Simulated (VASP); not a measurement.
Write the native input for VASP 6.6.1 that does the following.

```yaml
Task: relaxation of cell and atoms
Functional: PBE
Potentials_or_basis: VASP PAW PBE potentials, release 64 (Sb, W_sv)
Cutoff: 600 eV
k_mesh: 7 × 7 × 7
Occupations: fermi-dirac, width 0.05 eV
Spin: no spin polarisation
Further_INCAR_settings: ALGO = Fast; EDIFF = 1e-06; IBRION = 2; EDIFFG = -0.02; NSW = 60; ISIF = 3
```

The structure of SbW2 lies in POSCAR:

```
SbW2
1.0
    0.0000000000      3.1330100000      3.1330100000
    3.1330100000      0.0000000000      3.1330100000
    3.1330100000      3.1330100000      0.0000000000
Sb W
1 2
Direct
    0.5000000000      0.5000000000      0.5000000000
    0.2500000000      0.2500000000      0.2500000000
    0.7500000000      0.7500000000      0.7500000000
```

One way to write it, as run:

INCAR

```
SYSTEM = SbW2
  PREC = Accurate
  ENCUT = 600
  EDIFF = 1E-6
  ISMEAR = -1
  SIGMA = 0.05
  LREAL = .False.
  LASPH = .True.
  NELM = 100
  ALGO = Fast
  ISIF = 3
  LWAVE = .False.
  LCHARG = .False.
  GGA = PE
  IBRION = 2
  NSW = 60
  EDIFFG = -0.02
```

KPOINTS

```
regular mesh
0
Gamma
  7 7 7
  0 0 0
```

Potentials or basis: VASP PAW PBE potentials, release 64 (Sb, W_sv).

Run with:

```console
$ cat potpaw_PBE.64/Sb/POTCAR potpaw_PBE.64/W_sv/POTCAR > POTCAR
$ mpirun -np 1 vasp_std > vasp.out
```

Results of the run:

| Item | Value |
| --- | --- |
| Relaxed volume | 20.53 Å³/atom |
| Relaxed cell | a = 4.432 Å, b = 4.432 Å, c = 4.432 Å, α = 60.00°, β = 60.00°, γ = 60.00° |
| Space group after relaxing | Fm-3m (No. 225) |
| Energy gained by relaxing | 0.0 meV/atom |
| Ionic steps | 3 |
| Pressure after relaxing | 0.1 GPa |

Wall time 33 s on 1 thread of Intel(R) Xeon(R) 6975P-C (Granite Rapids) (shared host), peak memory 0.22 GiB.

A closer look at the VASP input:

There is a warning in the output of the VASP run above:

```
Your highest band is occupied at some k-points! Unless you are
performing a calculation for an insulator or semiconductor, without
unoccupied bands, you have included TOO FEW BANDS!! Please increase
the parameter NBANDS in file INCAR to ensure that the highest band
is unoccupied at all k-points. It is always recommended to include
a few unoccupied bands to accelerate the convergence of
molecular-dynamics runs (even for insulators or semiconductors),
since the presence of unoccupied bands improves wavefunction
prediction and helps to suppress 'band-crossings'.
```

With 20 bands the highest one wasn't always empty. A run without an empty band can't tell whether further states should be occupied, and if they should, its results are off.

The run was repeated with this line in the INCAR, all else as before:

```
NBANDS = 28
```

The warning no longer appears.

|  | first run | second run |
| --- | --- | --- |
| relaxed volume per atom (Å³) | 20.53 | 20.53 |
| relaxed length of the first cell vector (Å) | 4.432 | 4.433 |

Here the values hardly move, which could only be known by checking.

Both runs used VASP 6.6.1, the later one in a build with local bug fixes that don't change this comparison. The second took 86 s on one core of an Intel Xeon Platinum 8375C, on a shared host.
